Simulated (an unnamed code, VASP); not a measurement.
# W4O: VASP beside the unnamed code

One calculation is typed for both programs; each brings its own data sets and cutoff. How far apart do they land?

Program: the unnamed code. Level of theory: plane waves, with VASP 6.6.1 beside it; single point at PBEsol. Results are calculated unless marked as measured.

### Step 1. Set-up

The cell holds 20 atoms: 4 O and 16 W. Its edges and angles: a = 6.340 Å, b = 5.491 Å, c = 23.675 Å, α = 90.0°, β = 90.0°, γ = 54.7°. It derives from W. As first built, before any earlier steps moved the atoms: kind: adsorbate; added: O; site: ontop; coverage_ml: 1.0; cell: 2x2; faces: one;. Regions: adsorbate, 4 atoms (4 O); layer 1, 4 atoms (4 W); layer 2, 4 atoms (4 W); layer 3, 4 atoms (4 W); other layers, 4 atoms (4 W). Vacuum lies along c.

### Step 2. VASP: single point, PBEsol

With cell and atoms fixed, the geometry can't cause a difference; cores, projectors, grids and the points listed under the comparison can.

Lines of VASP's logs that name or quote its potential files are left out.

The input, INCAR:

```
SYSTEM = W4O
PREC = Normal
ENCUT = 400
EDIFF = 1E-05
NELM = 120
ISMEAR = 0
SIGMA = 0.1
LREAL = Auto
ALGO = Fast
GGA = PS
NBANDS = 80
LORBIT = 11
LWAVE = .FALSE.
LCHARG = .FALSE.
KPAR = 2
NCORE = 4
ICORELEVEL = 1
ISIF = 0
LVHAR = .TRUE.
```

The input, POSCAR:

```
W4O
1.0
    6.3400000000      0.0000000000      0.0000000000
    3.1700000000      4.4830569927      0.0000000000
    0.0000000000      0.0000000000     23.6745854891
O W
4 16
Direct
    0.0016247969      0.0002061742      0.6744399631
    0.5016521198      0.4996595094      0.6744393656
    0.0014401513      0.5002590884      0.6744458161
    0.5018025476      0.9997414209      0.6744412928
    0.0000258554      0.0002144580      0.6020862215
    0.5008116108      0.9998299673      0.6020857231
    0.9999406487      0.5002602099      0.6020943432
    0.5007382678      0.4998125343      0.6020839275
    0.7499642578      0.4999772884      0.5031441997
    0.2499563781      0.4999739954      0.5032671446
    0.7500128465      0.9999830614      0.5031341417
    0.2499902008      0.9999857928      0.5032699409
    0.0000000000      0.0000000000      0.4114762010
    0.5000000000      0.0000000000      0.4114762010
    0.0000000000      0.5000000000      0.4114762010
    0.5000000000      0.5000000000      0.4114762010
    0.7500000000      0.5000000000      0.3167954090
    0.2500000000      0.5000000000      0.3167954090
    0.7500000000      0.0000000000      0.3167954090
    0.2500000000      0.0000000000      0.3167954090
```

The input, KPOINTS:

```
Automatic mesh
0
Gamma
4 5 1
0 0 0
```

Potentials, in the order of the species: O and W (PBE family, release 64).

Command:

```bash
mpirun -np 8 vasp_std
```

Numbers of over 12 decimals in the logs are rounded to 6 here.

What it wrote:

```text
[banner, memory and clock lines left out]
running    8 mpi-ranks, on    1 nodes
 distrk:  each k-point on    4 cores,    2 groups
 distr:  one band on    4 cores,    1 groups

 POSCAR found type information on POSCAR O W
 POSCAR found :  2 types and      20 ions
|                                                                             |
|               ----> ADVICE to this user running VASP <----                  |
|                                                                             |
|     You enforced a specific xc type in the INCAR file but a different       |
|     [... a line on the potential file left out ...]
|     I HOPE YOU KNOW WHAT YOU ARE DOING!                                     |
|                                                                             |

 LDA part: xc-table for (Slater+PW92), standard interpolation
|                                                                             |
|           W    W    AA    RRRRR   N    N  II  N    N   GGGG   !!!           |
|           W    W   A  A   R    R  NN   N  II  NN   N  G    G  !!!           |
|           W    W  A    A  R    R  N N  N  II  N N  N  G       !!!           |
|           W WW W  AAAAAA  RRRRR   N  N N  II  N  N N  G  GGG   !            |
|           WW  WW  A    A  R   R   N   NN  II  N   NN  G    G                |
|           W    W  A    A  R    R  N    N  II  N    N   GGGG   !!!           |
|                                                                             |
|     Your reciprocal lattice and k-lattice belong to different lattice       |
|     classes:                                                                |
|                                                                             |
|        The reciprocal lattice is base centered orthorhombic,                |
|        whereas your k-lattice is simple monoclinic.                         |
|                                                                             |
|     Results are often still useful ...                                      |
|                                                                             |

 POSCAR, INCAR and KPOINTS ok, starting setup
 FFT: planning ... GRIDC
 FFT: planning ... GRID_SOFT
 FFT: planning ... GRID
 WAVECAR not read
 entering main loop
       N       E                     dE             d eps       ncg     rms          rms(c)
DAV:   1     0.638593756830E+03    0.63859E+03   -0.42347E+04  1768   0.101E+03
DAV:   2    -0.162702166950E+03   -0.80130E+03   -0.76125E+03  2432   0.272E+02
DAV:   3    -0.253622218975E+03   -0.90920E+02   -0.88106E+02  2096   0.908E+01
DAV:   4    -0.259222503580E+03   -0.56003E+01   -0.55191E+01  2752   0.193E+01
DAV:   5    -0.259359917510E+03   -0.13741E+00   -0.13697E+00  2520   0.334E+00    0.947E+01
RMM:   6    -0.261666937427E+03   -0.23070E+01   -0.75690E+01  2298   0.200E+01    0.476E+01
RMM:   7    -0.448042815039E+03   -0.18638E+03   -0.44910E+02  3251   0.488E+01    0.530E+01
RMM:   8    -0.278988555456E+03    0.16905E+03   -0.71282E+01  2232   0.213E+01    0.396E+01
RMM:   9    -0.255221412631E+03    0.23767E+02   -0.43727E+01  2111   0.166E+01    0.253E+01
RMM:  10    -0.243736926733E+03    0.11484E+02   -0.18792E+01  2045   0.116E+01    0.129E+01
RMM:  11    -0.241501030151E+03    0.22359E+01   -0.10104E+01  2529   0.628E+00    0.875E+00
RMM:  12    -0.241998045602E+03   -0.49702E+00   -0.85213E-01  2621   0.228E+00    0.935E+00
RMM:  13    -0.241864689773E+03    0.13336E+00   -0.39290E-01  2707   0.110E+00    0.936E+00
RMM:  14    -0.240729263862E+03    0.11354E+01   -0.51583E-01  2625   0.121E+00    0.811E+00
[...]
RMM:  26    -0.239398197696E+03   -0.22281E-03   -0.97042E-05  2077   0.242E-02    0.239E-02
RMM:  27    -0.239398288845E+03   -0.91149E-04   -0.20309E-05  1472   0.123E-02    0.199E-02
RMM:  28    -0.239398408258E+03   -0.11941E-03   -0.15147E-05  1335   0.102E-02    0.128E-02
RMM:  29    -0.239398527391E+03   -0.11913E-03   -0.14071E-05  1350   0.944E-03    0.114E-02
RMM:  30    -0.239398562633E+03   -0.35242E-04   -0.10392E-05  1260   0.881E-03    0.527E-03
RMM:  31    -0.239398576339E+03   -0.13706E-04   -0.24353E-06  1146   0.597E-03    0.639E-03
RMM:  32    -0.239398599562E+03   -0.23224E-04   -0.11267E-05  1201   0.759E-03    0.870E-03
RMM:  33    -0.239398607367E+03   -0.78048E-05   -0.18122E-06  1106   0.565E-03
   1 F= -.23939861E+03 E0= -.23936321E+03  d E =-.708010E-01
```

Hardware: 8 MPI ranks of AMD EPYC 7R43 (Zen 3), shared host.

From OUTCAR (step 2):

```text
ion  position               nearest neighbor table
   1  0.002  0.000  0.674-   5 1.71
   2  0.502  0.500  0.674-   8 1.71
   3  0.001  0.500  0.674-   7 1.71
   4  0.502  1.000  0.674-   6 1.71
   5  0.000  0.000  0.602-   1 1.71   8 2.74   7 2.75   7 2.75   8 2.75  12 2.83  11 2.83   6 3.17
                             6 3.17  10 3.24   9 3.24
   6  0.501  1.000  0.602-   4 1.71   7 2.74   8 2.74   8 2.75   7 2.75  11 2.83  12 2.83   5 3.17
                             5 3.17  10 3.24   9 3.24
   7  1.000  0.500  0.602-   3 1.71   6 2.74   5 2.75   5 2.75   6 2.75  10 2.83   9 2.83   8 3.17
                             8 3.17  12 3.24  11 3.24
   8  0.501  0.500  0.602-   2 1.71   5 2.74   6 2.74   6 2.75   5 2.75   9 2.83  10 2.83   7 3.17
                             7 3.17  12 3.24  11 3.24
   9  0.750  0.500  0.503-  16 2.69  15 2.69  11 2.75  12 2.75  12 2.75  11 2.75   8 2.83   7 2.83
                            13 3.12  14 3.12  10 3.17  10 3.17   5 3.24   6 3.24
  10  0.250  0.500  0.503-  15 2.69  16 2.69  12 2.75  11 2.75  12 2.75  11 2.75   7 2.83   8 2.83
                            14 3.12  13 3.12   9 3.17   9 3.17   6 3.24   5 3.24
  11  0.750  1.000  0.503-  13 2.69  14 2.69   9 2.75  10 2.75  10 2.75   9 2.75   6 2.83   5 2.83
                            15 3.12  16 3.12  12 3.17  12 3.17   7 3.24   8 3.24
  12  0.250  1.000  0.503-  13 2.69  14 2.69  10 2.75   9 2.75   9 2.75  10 2.75   5 2.83   6 2.83
                            16 3.12  15 3.12  11 3.17  11 3.17   8 3.24   7 3.24
  13  0.000  0.000  0.411-  11 2.69  12 2.69  15 2.75  15 2.75  16 2.75  16 2.75  20 2.75  19 2.75
                             9 3.12  10 3.12  14 3.17  14 3.17  17 3.17  18 3.17
  14  0.500  0.000  0.411-  11 2.69  12 2.69  16 2.75  15 2.75  16 2.75  15 2.75  20 2.75  19 2.75
                             9 3.12  10 3.12  13 3.17  13 3.17  18 3.17  17 3.17
  15  0.000  0.500  0.411-   9 2.69  10 2.69  13 2.75  13 2.75  14 2.75  14 2.75  18 2.75  17 2.75
                            11 3.12  12 3.12  16 3.17  16 3.17  19 3.17  20 3.17
  16  0.500  0.500  0.411-   9 2.69  10 2.69  14 2.75  13 2.75  14 2.75  13 2.75  18 2.75  17 2.75
                            11 3.12  12 3.12  15 3.17  15 3.17  20 3.17  19 3.17
  17  0.750  0.500  0.317-  19 2.75  19 2.75  20 2.75  20 2.75  15 2.75  16 2.75  18 3.17  18 3.17
                            14 3.17  13 3.17
  18  0.250  0.500  0.317-  20 2.75  19 2.75  20 2.75  19 2.75  15 2.75  16 2.75  17 3.17  17 3.17
                            13 3.17  14 3.17
  19  0.750  0.000  0.317-  17 2.75  17 2.75  18 2.75  18 2.75  13 2.75  14 2.75  20 3.17  20 3.17
                            16 3.17  15 3.17
  20  0.250  0.000  0.317-  18 2.75  17 2.75  18 2.75  17 2.75  13 2.75  14 2.75  19 3.17  19 3.17
                            15 3.17  16 3.17

  LATTYP: Found a base centered orthorhombic cell.
 ALAT       =     6.3400000000
 B/A-ratio  =     1.4142135624
 C/A-ratio  =     3.7341617491

 Subroutine GETGRP returns: Found  1 space group operations
 (whereof  1 operations were pure point group operations)

The static configuration has the point symmetry C_1 .

 Found     11 irreducible k-points:

   k-points           NKPTS =     11   k-points in BZ     NKDIM =     11   number of bands    NBANDS=     80

   dimension x,y,z NGX =    32 NGY =   28 NGZ =  120
   dimension x,y,z NGXF=    64 NGYF=   56 NGZF=  240

   ENCUT  =  400.0 eV  29.40 Ry    5.42 a.u.  10.34  8.95 38.61*2*pi/ulx,y,z

   NELECT =     120.0000    total number of electrons

 k-points in reciprocal lattice and weights: Automatic mesh
   0.00000000  0.00000000  0.00000000       0.050
   0.25000000 -0.00000000  0.00000000       0.100
   0.50000000 -0.00000000  0.00000000       0.050
   0.00000000  0.20000000  0.00000000       0.100
   0.25000000  0.20000000  0.00000000       0.100
   0.50000000  0.20000000  0.00000000       0.100
  -0.25000000  0.20000000  0.00000000       0.100
   0.00000000  0.40000000  0.00000000       0.100
   0.25000000  0.40000000  0.00000000       0.100
   0.50000000  0.40000000  0.00000000       0.100
  -0.25000000  0.40000000  0.00000000       0.100

 the core state eigenenergies are
   1-  1s   -507.4074
   2-  1s   -507.4072
   3-  1s   -507.4072
   4-  1s   -507.4073
   5-  1s -69463.2869  2s -11984.1299  2p -10477.7177  3s  -2756.8935  3p  -2311.0055
       3d  -1798.9601  4s   -565.4390  4p   -419.2299  4d   -234.1159  4f    -29.0311
       5s    -74.8045  5p    -39.0685
   6-  1s -69463.2871  2s -11984.1301  2p -10477.7178  3s  -2756.8936  3p  -2311.0057
       3d  -1798.9602  4s   -565.4391  4p   -419.2300  4d   -234.1160  4f    -29.0312
       5s    -74.8045  5p    -39.0685
   7-  1s -69463.2869  2s -11984.1299  2p -10477.7177  3s  -2756.8935  3p  -2311.0055
       3d  -1798.9601  4s   -565.4390  4p   -419.2299  4d   -234.1159  4f    -29.0311
       5s    -74.8045  5p    -39.0686
   8-  1s -69463.2869  2s -11984.1300  2p -10477.7177  3s  -2756.8935  3p  -2311.0056
       3d  -1798.9601  4s   -565.4391  4p   -419.2300  4d   -234.1159  4f    -29.0312
       5s    -74.8045  5p    -39.0685
   9-  1s -69463.2135  2s -11984.0188  2p -10477.6100  3s  -2756.7480  3p  -2310.8600
       3d  -1798.8180  4s   -565.2408  4p   -419.0259  4d   -233.9046  4f    -28.7973
       5s    -74.4675  5p    -38.6717
  10-  1s -69463.2179  2s -11984.0230  2p -10477.6142  3s  -2756.7518  3p  -2310.8638
       3d  -1798.8218  4s   -565.2439  4p   -419.0290  4d   -233.9076  4f    -28.8001
       5s    -74.4691  5p    -38.6727
  11-  1s -69463.2132  2s -11984.0186  2p -10477.6097  3s  -2756.7478  3p  -2310.8598
       3d  -1798.8178  4s   -565.2406  4p   -419.0257  4d   -233.9044  4f    -28.7972
       5s    -74.4674  5p    -38.6716
  12-  1s -69463.2179  2s -11984.0230  2p -10477.6142  3s  -2756.7518  3p  -2310.8638
       3d  -1798.8218  4s   -565.2439  4p   -419.0290  4d   -233.9076  4f    -28.8001
       5s    -74.4691  5p    -38.6726
  13-  1s -69463.4976  2s -11984.3080  2p -10477.8990  3s  -2757.0326  3p  -2311.1446
       3d  -1799.1036  4s   -565.5185  4p   -419.3030  4d   -234.1811  4f    -29.0714
       5s    -74.7285  5p    -38.9246
  14-  1s -69463.4978  2s -11984.3081  2p -10477.8991  3s  -2757.0327  3p  -2311.1447
       3d  -1799.1037  4s   -565.5186  4p   -419.3031  4d   -234.1812  4f    -29.0714
       5s    -74.7285  5p    -38.9246
  15-  1s -69463.4978  2s -11984.3081  2p -10477.8991  3s  -2757.0327  3p  -2311.1447
       3d  -1799.1037  4s   -565.5186  4p   -419.3031  4d   -234.1812  4f    -29.0714
       5s    -74.7285  5p    -38.9246
  16-  1s -69463.4978  2s -11984.3081  2p -10477.8991  3s  -2757.0327  3p  -2311.1447
       3d  -1799.1038  4s   -565.5186  4p   -419.3031  4d   -234.1812  4f    -29.0715
       5s    -74.7285  5p    -38.9246
  17-  1s -69463.6818  2s -11984.4464  2p -10478.0416  3s  -2757.1358  3p  -2311.2479
       3d  -1799.2098  4s   -565.5693  4p   -419.3481  4d   -234.2188  4f    -29.0863
       5s    -74.6389  5p    -38.7764
  18-  1s -69463.6823  2s -11984.4469  2p -10478.0421  3s  -2757.1363  3p  -2311.2484
       3d  -1799.2103  4s   -565.5698  4p   -419.3486  4d   -234.2193  4f    -29.0867
       5s    -74.6392  5p    -38.7768
  19-  1s -69463.6817  2s -11984.4463  2p -10478.0415  3s  -2757.1357  3p  -2311.2478
       3d  -1799.2097  4s   -565.5692  4p   -419.3480  4d   -234.2187  4f    -29.0862
       5s    -74.6388  5p    -38.7763
  20-  1s -69463.6822  2s -11984.4468  2p -10478.0420  3s  -2757.1362  3p  -2311.2483
       3d  -1799.2102  4s   -565.5697  4p   -419.3485  4d   -234.2192  4f    -29.0866
       5s    -74.6392  5p    -38.7767

 E-fermi :  -0.6763

 k-point     1 :       0.0000    0.0000    0.0000
  band No.  band energies     occupation
    ...
     53      -1.2639      2.00000
     54      -1.2198      2.00000
     55      -1.2021      2.00000
     56      -1.0431      2.00000
     57      -1.0418      2.00000
     58      -0.0482      0.00000
     59       0.0734      0.00000
     60       0.4331      0.00000
     61       0.4339      0.00000
     62       0.6230      0.00000
    ...

 k-point     2 :       0.2500   -0.0000    0.0000
  band No.  band energies     occupation
    ...
     55      -1.5633      2.00000
     56      -1.2386      2.00000
     57      -1.1266      2.00000
     58      -0.8994      1.99839
     59      -0.8405      1.97974
     60      -0.4522      0.00152
     61      -0.3647      0.00001
     62      -0.0071      0.00000
     63       0.0015      0.00000
     64       0.4920      0.00000
    ...

 k-point     3 :       0.5000   -0.0000    0.0000
  band No.  band energies     occupation
    ...
     58      -1.4927      2.00000
     59      -1.0957      2.00000
     60      -1.0897      2.00000
     61      -0.6961      1.21997
     62      -0.6893      1.14620
     63      -0.1300      0.00000
     64      -0.1275      0.00000
     65      -0.0462      0.00000
     66      -0.0325      0.00000
     67       0.1250      0.00000
    ...

  energy-cutoff  :      400.00
  volume of cell :      672.89
      direct lattice vectors                 reciprocal lattice vectors
     6.340000000  0.000000000  0.000000000     0.157728707 -0.111531038  0.000000000
     3.170000000  4.483056993  0.000000000     0.000000000  0.223062076  0.000000000
     0.000000000  0.000000000 23.674585489     0.000000000  0.000000000  0.042239388

 POSITION                                       TOTAL-FORCE (eV/Angst)
 -----------------------------------------------------------------------------------
      0.01095      0.00092     15.96709         0.006151     -0.006079      0.049314
      4.76440      2.24000     15.96707        -0.005124      0.007063      0.049328
      1.59495      2.24269     15.96723         0.008038     -0.006810      0.051262
      6.35061      4.48190     15.96712        -0.010156      0.005529      0.048549
      0.00084      0.00096     14.25414        -0.002693     -0.007748     -0.009673
      6.34461      4.48229     14.25413        -0.010266      0.007960     -0.008109
      7.92545      2.24270     14.25433         0.001735     -0.010759     -0.011141
      4.75909      2.24069     14.25409        -0.004692      0.008618     -0.008062
      6.33970      2.24143     11.91173         0.006044      0.001381      0.022374
      3.16964      2.24141     11.91464         0.007973      0.002241      0.013024
      7.92503      4.48298     11.91149         0.001715      0.000351      0.024767
      4.75489      4.48299     11.91471         0.004323      0.000131      0.009383
      0.00000      0.00000      9.74153         0.003176     -0.008420     -1.066981
      3.17000      0.00000      9.74153        -0.003154      0.007510     -1.066579
      1.58500      2.24153      9.74153         0.002464     -0.008849     -1.066739
      4.75500      2.24153      9.74153        -0.002902      0.008006     -1.066633
      6.34000      2.24153      7.50000        -0.000695     -0.000014      1.010099
      3.17000      2.24153      7.50000        -0.000726     -0.000039      1.007964
      4.75500      0.00000      7.50000        -0.000620     -0.000017      1.009988
      1.58500      0.00000      7.50000        -0.000590     -0.000056      1.007865
 -----------------------------------------------------------------------------------
    total drift:                                0.004501      0.001102      0.174426

  FREE ENERGIE OF THE ION-ELECTRON SYSTEM (eV)
  ---------------------------------------------------
  free  energy   TOTEN  =      -239.3986073670 eV

  energy  without entropy=     -239.3278063634  energy(sigma->0) =     -239.36320687

 total charge
# of ion       s       p       d       tot
------------------------------------------
    1        1.635   3.302   0.000   4.936
    2        1.635   3.302   0.000   4.936
    3        1.635   3.302   0.000   4.936
    4        1.635   3.302   0.000   4.936
    5        0.728   0.780   4.430   5.938
    6        0.728   0.780   4.430   5.938
    7        0.728   0.780   4.430   5.938
    8        0.728   0.780   4.430   5.938
    9        0.671   0.686   4.213   5.569
   10        0.670   0.686   4.211   5.567
   11        0.671   0.686   4.213   5.569
   12        0.670   0.685   4.211   5.567
   13        0.674   0.714   4.204   5.592
   14        0.674   0.714   4.204   5.592
   15        0.674   0.714   4.204   5.592
   16        0.674   0.714   4.204   5.592
   17        0.666   0.526   4.035   5.227
   18        0.666   0.526   4.035   5.227
   19        0.666   0.526   4.035   5.227
   20        0.666   0.526   4.035   5.227
--------------------------------------------------
tot         17.491  24.033  67.524 109.048

[... 3 further parts left out ...]
```

This run has no spin polarisation, although W can carry a moment. These are scalar-relativistic Kohn-Sham levels of the ground state, with no core hole, so they are not binding energies. The data set W keeps the semicore shell frozen, which is cheaper and a little less accurate.

### A fault in the set-up: LASPH was left off

The input of VASP's run in step 2 doesn't set LASPH, which is off by default. Inside the PAW spheres, exchange and correlation then miss part of what the density's non-spherical shape contributes. That usually matters most for d and f shells, such as those of W, and VASP doesn't warn of it.

The rerun turns LASPH on. Its thresholds are tighter too, and the first input is also run with tightened thresholds, to tell their effect from the setting's. Changes to INCAR:

```diff
-EDIFF = 1E-05
+EDIFF = 1E-08
-NELM = 120
+NELM = 300
+LASPH = .TRUE.
```

Started by `mpirun -np 8 vasp_std`, it ends with:

```text
RMM:  42    -0.239472708950E+03   -0.21635E-07   -0.99200E-10  1012   0.112E-04    0.481E-05
RMM:  43    -0.239472708960E+03   -0.10010E-07   -0.52497E-10   813   0.865E-05    0.399E-05
RMM:  44    -0.239472708965E+03   -0.49076E-08   -0.72645E-10   853   0.895E-05
   1 F= -.23947271E+03 E0= -.23943724E+03  d E =-.709345E-01
```

The runs of the test:

| run | LASPH | largest force (eV/Å) |
| --- | --- | --- |
| first run | off | 1.067 |
| tighter thresholds | off | 1.067 |
| rerun | on | 1.065 |

The first run was on 8 MPI ranks of AMD EPYC 7R43 (Zen 3), shared host. The new runs used another build of VASP 6.6.1, on 8 MPI ranks of AMD EPYC (Zen 3) in a virtual machine, shared host.

Single force components change by up to 0.041 eV/Å. The new values replace the first ones. The other numbers above are still those of the first settings.

(Part 1 of 2 ends here.)

[Lines on the potential files, build, host, timing and source positions are cut from VASP's logs without a mark.]

[Logs are printed without paths, hosts, clocks, repeated set-up lines and the standing remarks that a program may print on its own settings, such as how far it seeks lower states.]

[Hosts, paths, dates, database ids (printed as entryN), source tags and the programs' standing remarks are cut or masked in the printed files.]
